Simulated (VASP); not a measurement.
# PbS (F-43m) in VASP: notebook, part 3 of 4

VASP 6.6.1. The steps go on from the part before.

### 4 G0W0 quasiparticle levels, PBEsol

POSCAR

```
PbS
1.0
    0.0000000000      3.3009775035      3.3009775035
    3.3009775035      0.0000000000      3.3009775035
    3.3009775035      3.3009775035      0.0000000000
Pb S
1 1
Direct
    0.0000000000      0.0000000000      0.0000000000
    0.2500000000      0.2500000000      0.2500000000
```

INCAR.step1

```
SYSTEM = PbS
  ALGO = Normal
  EDIFF = 1E-8
  ENCUT = 500
  GGA = PS
  ISMEAR = 0
  LASPH = .True.
  LCHARG = .False.
  LREAL = .False.
  LWAVE = .True.
  NELM = 60
  PREC = Accurate
  SIGMA = 0.01
```

INCAR.step2

```
SYSTEM = PbS
  ALGO = Exact
  EDIFF = 1E-8
  ENCUT = 500
  GGA = PS
  ISMEAR = 0
  ISTART = 1
  LASPH = .True.
  LCHARG = .False.
  LOPTICS = .True.
  LREAL = .False.
  LWAVE = .True.
  NBANDS = 199
  NELM = 1
  PREC = Accurate
  SIGMA = 0.01
```

INCAR.step3

```
SYSTEM = PbS
  ALGO = EVGW0
  EDIFF = 1E-8
  ENCUT = 500
  ENCUTGW = 200.0
  GGA = PS
  ISMEAR = 0
  ISTART = 1
  LASPH = .True.
  LCHARG = .False.
  LREAL = .False.
  LWAVE = .False.
  NBANDS = 199
  NBANDSGW = 19
  NELMGW = 1
  NOMEGA = 48
  PREC = Accurate
  PRECFOCK = Fast
  SIGMA = 0.01
```

KPOINTS

```
k-points
0
Gamma
  4 4 4
  0 0 0
```

Potentials or basis: VASP PAW PBE potentials, release 64 (Pb_d_GW, S_GW).

Started as:

```bash
> cat potpaw_PBE.64/Pb_d_GW/POTCAR potpaw_PBE.64/S_GW/POTCAR > POTCAR
> cp INCAR.step1 INCAR
> mpirun -np 1 vasp_std > vasp.out
> cp INCAR.step2 INCAR
> mpirun -np 1 vasp_std > vasp.out
> cp INCAR.step3 INCAR
> mpirun -np 1 vasp_std > vasp.out
```

OUTCAR:

```text
SYSTEM = PbS
   EDIFF = 1E-8
   ENCUT = 500
   ENCUTGW = 200.0
   GGA = PS
   ISMEAR = 0
   ISTART = 1
   LASPH = .True.
   LREAL = .False.
   NELMGW = 1
   PREC = Accurate
   PRECFOCK = Fast

 ion  position               nearest neighbor table
   1  0.000  0.000  0.000-
   2  0.250  0.250  0.250-

  LATTYP: Found a face centered cubic cell.
 ALAT       =     6.6019550070

  Lattice vectors:

 A1 = (   0.0000000000,   3.3009775035,   3.3009775035)
 A2 = (   3.3009775035,   0.0000000000,   3.3009775035)
 A3 = (   3.3009775035,   3.3009775035,   0.0000000000)

Analysis of symmetry for initial positions (statically):
=====================================================================
 Subroutine PRICEL returns:
 Original cell was already a primitive cell.

 Routine SETGRP: Setting up the symmetry group for a
 face centered cubic supercell.

 Subroutine GETGRP returns: Found 24 space group operations
 (whereof 24 operations were pure point group operations)
 out of a pool of 48 trial point group operations.

The static configuration has the point symmetry T_d .

Analysis of symmetry for dynamics (positions and initial velocities):
=====================================================================
 Subroutine PRICEL returns:
 Original cell was already a primitive cell.

 Routine SETGRP: Setting up the symmetry group for a
 face centered cubic supercell.

 Subroutine GETGRP returns: Found 24 space group operations
 (whereof 24 operations were pure point group operations)
 out of a pool of 48 trial point group operations.

The dynamic configuration has the point symmetry T_d .

 Subroutine INISYM returns: Found 24 space group operations
 (whereof 24 operations are pure point group operations),
 and found     1 'primitive' translations

----------------------------------------------------------------------------------------

                                     Primitive cell

  volume of cell :      71.9379

  direct lattice vectors                    reciprocal lattice vectors
     0.000000000  3.300977503  3.300977503    -0.151470284  0.151470284  0.151470284
     3.300977503  0.000000000  3.300977503     0.151470284 -0.151470284  0.151470284
     3.300977503  3.300977503  0.000000000     0.151470284  0.151470284 -0.151470284

  length of vectors
     4.668287155  4.668287155  4.668287155     0.262354228  0.262354228  0.262354228

  position of ions in fractional coordinates (direct lattice)
     0.000000000  0.000000000  0.000000000
     0.250000000  0.250000000  0.250000000

  ion indices of the primitive-cell ions
   primitive index   ion index
                 1           1
                 2           2

----------------------------------------------------------------------------------------

 KPOINTS: k-points

Automatic generation of k-mesh.
 Grid dimensions read from file:
 generate k-points for:    4    4    4

 Generating k-lattice:

  Cartesian coordinates                     Fractional coordinates (reciprocal lattice)
    -0.037867571  0.037867571  0.037867571     0.250000000  0.000000000  0.000000000
     0.037867571 -0.037867571  0.037867571     0.000000000  0.250000000  0.000000000
     0.037867571  0.037867571 -0.037867571     0.000000000  0.000000000  0.250000000

  Length of vectors
     0.065588557  0.065588557  0.065588557

  Shift w.r.t. Gamma in fractional coordinates (k-lattice)
     0.000000000  0.000000000  0.000000000

 Subroutine IBZKPT returns following result:
 ===========================================

 Found      8 irreducible k-points:

 Following reciprocal coordinates:
            Coordinates               Weight
  0.000000  0.000000  0.000000      1.000000
  0.250000  0.000000  0.000000      8.000000
  0.500000  0.000000  0.000000      4.000000
  0.250000  0.250000  0.000000      6.000000
  0.500000  0.250000  0.000000     24.000000
 -0.250000  0.250000  0.000000     12.000000
  0.500000  0.500000  0.000000      3.000000
 -0.250000  0.500000  0.250000      6.000000
   k-points           NKPTS =      8   k-points in BZ     NKDIM =     64   number of bands    NBANDS=    199
   number of dos      NEDOS =    301   number of ions     NIONS =      2
   total plane-waves  NPLWV =  46656
   dimension x,y,z NGX =    36 NGY =   36 NGZ =   36
   dimension x,y,z NGXF=    72 NGYF=   72 NGZF=   72
   ions per type =               1   1
   NGX,Y,Z   is equivalent  to a cutoff of  12.82, 12.82, 12.82 a.u.
   NGXF,Y,Z  is equivalent  to a cutoff of  25.64, 25.64, 25.64 a.u.
 SYSTEM =  PbS
   PREC   = accura    normal or accurate (medium, high low for compatibility)
   ISTART =      1    job   : 0-new  1-cont  2-samecut
   ICHARG =      0    charge: 1-file 2-atom 10-const
   ISPIN  =      1    spin polarized calculation?
   LNONCOLLINEAR =      F non collinear calculations
   LSORBIT =      F    spin-orbit coupling
   LASPH  =      T    aspherical Exc in radial PAW
   ENCUT  =  500.0 eV  36.75 Ry    6.06 a.u.   8.51  8.51  8.51*2*pi/ulx,y,z
   NELM   =     60;   NELMIN=  2; NELMDL=  0     # of ELM steps
   EDIFF  = 0.1E-07   stopping-criterion for ELM
   LREAL  =      F    real-space projection
   EDIFFG = 0.1E-06   stopping-criterion for IOM
   NSW    =      0    number of steps for IOM
   IBRION =     -1    ionic relax: 0-MD 1-quasi-New 2-CG
   NFREE  =      0    steps in history (QN), initial steepest desc. (CG)
   ISIF   =      0    stress and relaxation
   ISYM   =      3    0-nonsym 1-usesym 2-fastsym
   POTIM  = 0.5000    time-step for ionic-motion
   TEBEG  =    0.0;   TEEND  =   0.0 temperature during run
   PSTRESS=    0.0 pullay stress
   NELECT =      22.0000    total number of electrons
   NUPDOWN=      -1.0000    fix difference up-down
   EMIN   =  10.00;   EMAX   =-10.00  energy-range for DOS
   EFERMI =   0.00;   METHOD = LEGACY
   ISMEAR =     0;   SIGMA  =   0.01  broadening in eV -4-tet -1-fermi 0-gaus
   EFERMI_NEDOS =   21; number of points for ismear=-14 and -15
   IALGO  =     38    algorithm
   IMIX   =      4    mixing-type and parameters
     AMIX     =   0.40;   BMIX     =  1.00
     AMIX_MAG =   1.60;   BMIX_MAG =  1.00
  volume/ion in A,a.u.               =      35.97       242.73
  Fermi-wavevector in a.u.,A,eV,Ry     =   1.102969  2.084308 16.552029  1.216540
  Thomas-Fermi vector in A             =   2.239420
   LORBIT       =      0    0 simple, 1 ext, 2 COOP (PROOUT), +10 PAW based schemes
   GGA     = PS    functional components
   LHFCALC =     T    Hartree Fock is set to
   PRECFOCK=fast      Normal, Fast or Accurate (Low or Medium for compatibility)
   ENCUT4O =  -1.0   cutoff for four orbital integrals eV
   NKREDX  =     1    reduce k-point grid by
   NKREDY  =     1    reduce k-point grid by
   NKREDZ  =     1    reduce k-point grid by
   AEXX    =    1.0000 exact exchange contribution
   HFSCREEN=    0.0000 screening length (either q_TF or 0.3 A-1)
   HFSCREENC=   0.0000 screening length for correlation (either q_TF or 0.3 A-1)
   ENCUTFOCK=  -1.0 apply spherical cutoff to Coloumb kernel
   IVDW    =     0    specifies the selected vdW correction
   LEPSILON=     F    determine dielectric tensor
   LRPA    =     F    only Hartree local field effects (RPA)
   LRPAFORCE           =     F    calculate RPA forces
   ENCUTGW             = 200.0    cutoff for response function in eV
   ENCUTGWSOFT         = 160.0    soft cutoff for Coulomb kernel in GW response function in eV
   ENCUTLF             =  -1.0    cutoff for local field effects
   NELMGW              =     1    number of iterations in solving QP/BSE equation
   NELMHF              =     1    number of iterations in the inner HF iteration
   NKREDLFX            =     1    NKREDLFY  =   1   NKREDLFZ  =   1
 non-spin polarized calculation
 Gauss-broadening in eV      SIGMA  =   0.01
  energy-cutoff  :      500.00
  volume of cell :       71.94
 maximum number of plane-waves:      1850
 NGX is ok and might be reduce to    36
  NGX = 20; NGY = 20; NGZ = 20
   NGX = 17   NGY = 17   NGZ = 17
 maximum number of plane-waves:       477

 QP shifts <psi_nk| G(iteration)W_0 |psi_nk>: iteration 1
 for sc-GW calculations column KS-energies equals QP-energies in previous step
 and V_xc(KS)=  KS-energies - (<T + V_ion + V_H > + <T+V_H+V_ion>^1  + <V_x>^1)

 k-point   1 :       0.0000    0.0000    0.0000
  band No.  KS-energies  QP-energies   sigma(KS)   V_xc(KS)     V^pw_x(r,r')   Z            occupation Imag(sigma)

      1    -138.0147    -165.3591     -29.3685       5.3797     -36.1576       0.7869       2.0000       1.4584
      2     -15.2850     -24.4900     -21.2456      -9.9238     -25.2685       0.8130       2.0000       1.1236
      3     -15.2850     -24.4900     -21.2456      -9.9238     -25.2685       0.8130       2.0000       1.1236
      4     -15.2850     -24.4900     -21.2456      -9.9238     -25.2685       0.8130       2.0000       1.1236
      5     -15.2458     -24.4723     -21.2597      -9.8985     -25.2430       0.8121       2.0000       1.0880
      6     -15.2458     -24.4723     -21.2597      -9.8985     -25.2430       0.8121       2.0000       1.0880
[... 11 lines left out ...]
     18      10.7738      11.3783      -5.7139      -6.4093      -1.9471       0.8694       0.0000      -0.9788
     19      10.7738      11.3783      -5.7139      -6.4093      -1.9471       0.8694       0.0000      -0.9788

 k-point   2 :       0.2500    0.0000    0.0000
  band No.  KS-energies  QP-energies   sigma(KS)   V_xc(KS)     V^pw_x(r,r')   Z            occupation Imag(sigma)

      1    -138.0148    -165.3899     -29.3685       5.3794     -36.1576       0.7878       2.0000       1.4584
      2     -15.3012     -24.4400     -21.1923      -9.9458     -25.2453       0.8126       2.0000       1.1458
      3     -15.2787     -24.4831     -21.2528      -9.9238     -25.2729       0.8125       2.0000       1.1199
      4     -15.2787     -24.4831     -21.2528      -9.9238     -25.2729       0.8125       2.0000       1.1199
      5     -15.2446     -24.4523     -21.2623      -9.8994     -25.2472       0.8103       2.0000       1.0889
      6     -15.2446     -24.4523     -21.2623      -9.8994     -25.2472       0.8103       2.0000       1.0889
[... 129 lines left out ...]
 k-point   8 :      -0.2500    0.5000    0.2500
  band No.  KS-energies  QP-energies   sigma(KS)   V_xc(KS)     V^pw_x(r,r')   Z            occupation Imag(sigma)

      1    -138.0146    -165.3004     -29.3685       5.3810     -36.1575       0.7852       2.0000       1.4583
      2     -15.3299     -24.3962     -21.1166      -9.9813     -25.2178       0.8142       2.0000       1.1833
      3     -15.2696     -24.4661     -21.2604      -9.9215     -25.2759       0.8111       2.0000       1.1115
      4     -15.2581     -24.4532     -21.2765      -9.9234     -25.2877       0.8099       2.0000       1.1099
      5     -15.2493     -24.4738     -21.2566      -9.9000     -25.2461       0.8123       2.0000       1.0921
      6     -15.2408     -24.4441     -21.2674      -9.8994     -25.2519       0.8096       2.0000       1.0889
[... 11 lines left out ...]
     18      10.8358      11.9185      -7.8788      -9.1511      -3.8620       0.8509       0.0000      -0.9560
     19      13.2582      14.5100      -7.7617      -9.2156      -3.4613       0.8610       0.0000      -1.1973
```

Wall time 12 min (1 thread of AMD EPYC 9R45 (Zen 5), shared host); peak memory 0.95 GiB.

What came out:

```yaml
Band_gap_on_the_k_mesh_mean-field_level: 0.71 eV, indirect (least direct gap 1.19 eV)
Quasiparticle_gap: 1.98 eV
Least_direct_quasiparticle_gap: 2.61 eV
```

Mean-field levels at points of the mesh, in eV from the valence-band top:
| k point | band 8 | band 9 | band 10 | band 11 | band 12 | band 13 | band 14 | band 15 |
| --- | --- | --- | --- | --- | --- | --- | --- | --- |
| (0.00, 0.00, 0.00) | -5.98 | -1.74 | -1.74 | -1.74 | 2.43 | 2.43 | 2.43 | 5.12 |
| (0.50, 0.00, 0.00) | -7.76 | -2.25 | -2.25 | -1.97 | 3.14 | 3.14 | 3.54 | 6.90 |
| (0.50, 0.50, 0.00) | -8.16 | -2.95 | -2.95 | -0.49 | 0.71 | 5.05 | 5.05 | 5.86 |

Caveat: screening cutoff and mesh are small and nothing is extrapolated, so the quasiparticle values aren't converged; spin-orbit coupling is left out, which moves the levels of the heavy elements. A k mesh can miss the band edges.

(Continued in part 4 of 4.)

Refining the calculation:

The output of one of the VASP runs behind these results (PbS, GW on PBEsol, 4×4×4 mesh) holds a warning:

```
Automatic setting of frequency mesh for GW failed. Frequency mesh
properly not suitable for determining QP energies. Consider
increasing number of kpoints.
```

The frequency grid, with NOMEGA = 48 and OMEGAMAX left to VASP, is too coarse for a Kohn–Sham gap of 0.71 eV. The warning speaks of k-points, but it appears when OMEGAMAX/NOMEGA is more than about half the Kohn–Sham gap, and a denser frequency grid ends it on the same k mesh.

The run was repeated with these lines in the INCAR, all else as before:

```
NOMEGA = 96
OMEGAMAX = 30
```

The warning no longer appears. A third run, with NOMEGA = 192, tests whether that is enough.

|  | first run | second run | third run |
| --- | --- | --- | --- |
| quasiparticle gap (eV) | 1.98 | 1.21 | 1.18 |
| least direct quasiparticle gap (eV) | 2.61 | 1.78 | 1.76 |

The coarse grid made the gap 0.77 eV wider than the second run's. Refining further moves it by only 0.03 eV, so about 1.18 eV is the value to keep from these settings. The k mesh, the bands and the response cutoff are unchanged, so this says nothing about their convergence.

All runs used VASP 6.6.1, the later ones in a build with local bug fixes that don't change this comparison. The second took 12 min on one core of an Intel Xeon 6975P-C, on a shared host.
